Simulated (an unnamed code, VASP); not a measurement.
# What PBE and G₀W₀@PBE cost for CaC2

The system is a crystal of composition CaC2. A run at the G₀W₀@PBE level (3 atoms, 6×6×6 k mesh) finished in 1.9 min in the unnamed code, on 2 threads of an Intel Xeon 6975P-C (Granite Rapids).

Cell: 3 atoms, space group I4/mmm, edges of 4.206 Å, angles of 125.3°, 125.3° and 81.1°, 15.93 Å³ per atom. Single points, computed with the unnamed code. Settings: no spin polarisation.

| Method | Basis | k mesh | Gap (eV) | Pressure (GPa) | Largest force (eV/Å) | Correlation energy (eV/atom) | Wall time | Hardware | Notes |
| --- | --- | --- | --- | --- | --- | --- | --- | --- | --- |
| PBE | PAW, 420 eV | 10×10×10 | 1.34 | 1.4 | 0.645 | – | 2.1 s | 2 threads, Arm Neoverse V2 | also forces, stress and bands on a path |
| r²SCAN | PAW, 500 eV | 8×8×8 | 1.66 | 0.0 | 0.002 | – | 2.5 s | 2 threads, Arm Neoverse V2 | also forces and stress |
| HF | PAW, 420 eV | 6×6×6 | 9.52 | 3.2 | 2.561 | – | 50 s | 2 threads, Arm Neoverse V2 | also forces, stress, bands on a path and fields on a grid |
| HSE06 | PAW, 420 eV | 6×6×6 | 2.61 | −0.1 | 0.259 | – | 26 s | 4 threads, Arm Neoverse V2 | also forces, stress and bands on a path |
| PBE0 | PAW, 420 eV | 6×6×6 | 3.35 | −0.2 | 0.293 | – | 44 s | 2 threads, Arm Neoverse V2 | also forces, stress and bands on a path |
| RPA@PBE | norm-conserving potentials, 1116 eV | 4×4×4 | – | – | – | −10.428 | 6.3 min | 1 × NVIDIA H100 + 2 threads, AMD EPYC 7R13 (Zen 3) | response to 320 eV, extrapolated; also fields on a grid |
| G₀W₀@HSE06 | PAW, 420 eV | 6×6×6 | 3.75 | – | – | – | 3.3 min | 2 threads, Intel Xeon 6975P-C (Granite Rapids) | 179 empty bands; screening to 140 eV; contour deformation |
| G₀W₀@LDA | PAW, 420 eV | 6×6×6 | 3.02 | – | – | – | 1.9 min | 2 threads, Intel Xeon 6975P-C (Granite Rapids) | 179 empty bands; screening to 140 eV; contour deformation |
| G₀W₀@PBE | PAW, 420 eV | 6×6×6 | 3.09 | – | – | – | 1.9 min | 2 threads, Intel Xeon 6975P-C (Granite Rapids) | 179 empty bands; screening to 140 eV; contour deformation |

No ratio to PBE is drawn for the higher levels, since the runs differ in hardware or settings. The 3.75 eV of G₀W₀@HSE06 is a quasiparticle gap; its starting point has 2.61 eV.

Another cell: 3 atoms, space group I4/mmm, edges of 4.211 Å, angles of 125.3°, 125.3° and 81°, 15.97 Å³ per atom. Single points, computed with VASP 6.6.1. Settings: no spin polarisation.

| Method | Basis | k mesh | Gap (eV) | Pressure (GPa) | Largest force (eV/Å) | Notes |
| --- | --- | --- | --- | --- | --- | --- |
| PBE | PAW (C, Ca_sv), 520 eV | 10×10×10 | 1.33 | 1.3 | 0.618 | also forces and stress |
| r²SCAN | PAW (C, Ca_sv), 520 eV | 6×6×6 | 1.67 | 0.1 | 0.018 | also forces and stress |
| HSE06 | PAW (C, Ca_sv), 520 eV | 6×6×6 | 2.62 | −0.1 | 0.263 | PRECFOCK = Fast; also forces, stress and bands on a path |
| G₀W₀@PBEsol | PAW (C_GW, Ca_sv_GW), 500 eV | 6×6×6 | 3.21 | – | – | 316 bands; screening to 200 eV; PRECFOCK = Fast |
| evGW₀@PBEsol | PAW (C_GW, Ca_sv_GW), 500 eV | 6×6×6 | 3.64 | – | – | 316 bands; screening to 200 eV; 4 iterations; PRECFOCK = Fast |

The 3.21 eV of G₀W₀@PBEsol is a quasiparticle gap; its starting point has 1.22 eV.

The cell is the same as just above. Single points, computed with the unnamed code. Settings: plane waves to 420 eV with PAW; a 6×6×6 k mesh; no spin polarisation.

| Method | Gap (eV) | Pressure (GPa) | Largest force (eV/Å) | Wall time | Hardware | Notes |
| --- | --- | --- | --- | --- | --- | --- |
| PBE | 1.34 | 1.0 | 0.506 | 1.4 s | 1 thread, Arm Neoverse V1 | also forces and stress |
| PBE0 | 3.35 | −0.5 | 0.434 | 36 s | 1 × NVIDIA H100 + 2 threads, AMD EPYC 7R13 (Zen 3) | also forces, stress and bands on a path |
| G₀W₀@PBE | 3.19 | – | – | 34 s | 1 × NVIDIA H100 + 2 threads, AMD EPYC 7R13 (Zen 3) | 355 empty bands; screening to 220 eV; contour deformation |

No ratio to PBE is drawn for PBE0 or G₀W₀@PBE, since the runs differ in hardware and settings. The gap is 2.01 eV wider with PBE0 than with PBE. The 3.19 eV of G₀W₀@PBE is a quasiparticle gap; its starting point has 1.34 eV.

The starting cell is the same as just above. Relaxations of cell and atoms, computed with the unnamed code. Settings: a 10×10×10 k mesh; no spin polarisation. Hardware for each run: 2 threads of an Intel Xeon Platinum 8259CL (Cascade Lake).

| Method | Basis | Relaxed volume (Å³/atom) | Gap (eV) | Wall time | Notes |
| --- | --- | --- | --- | --- | --- |
| PBE | PAW, 420 eV | 16.11 | 1.36 | 8.1 s | also fields on a grid |
| r²SCAN | PAW, 500 eV | 15.93 | 1.66 | 15 s |  |

No cost ratio is given, since the runs differ in settings.

The G₀W₀@PBE (CPU) run was launched with `dft run input.yaml --threads 2 --pin off --max-ram 3686MiB --backend cpu --events-out ev --progress --plain --runs-dir out`.

Each time is the wall time of a single run on a shared host, where other jobs can slow it. Other jobs may have used the GPU too. The unnamed code was a development build of December 2026, and later builds may differ in speed. Gaps are read on the k mesh, which can miss the band edges. Results belong to these settings; their convergence is not shown here.

One of the VASP runs was started with `mpirun -np 1 vasp_std > vasp.out`.

A second look at the settings:

The output of one of the VASP runs behind these results (CaC2, GW on PBEsol, 6×6×6 mesh) holds a warning:

```
Automatic setting of frequency mesh for GW failed. Frequency mesh
properly not suitable for determining QP energies. Consider
increasing number of kpoints.
```

The frequency grid, with NOMEGA = 50 and OMEGAMAX left to VASP, is too coarse for a Kohn–Sham gap of 1.22 eV. The warning speaks of k-points, but it appears when OMEGAMAX/NOMEGA is more than about half the Kohn–Sham gap, and a denser frequency grid ends it on the same k mesh.

The run was repeated with these lines in the INCAR, and nothing else changed:

```
NOMEGA = 96
OMEGAMAX = 30
```

The warning no longer appears. A third run, with NOMEGA = 192, tests whether that is enough.

|  | first run | second run | third run |
| --- | --- | --- | --- |
| quasiparticle gap (eV) | 3.21 | 3.15 | 3.14 |
| least direct quasiparticle gap (eV) | 4.36 | 4.29 | 4.27 |

The coarse grid made the gap 0.06 eV wider than the second run's. Refining further moves it by only 0.01 eV, so about 3.14 eV is the value to keep from these settings. The k mesh, the bands and the response cutoff are unchanged, so this says nothing about their convergence.

All runs used VASP 6.6.1, the later ones in a build with local bug fixes that don't change this comparison.
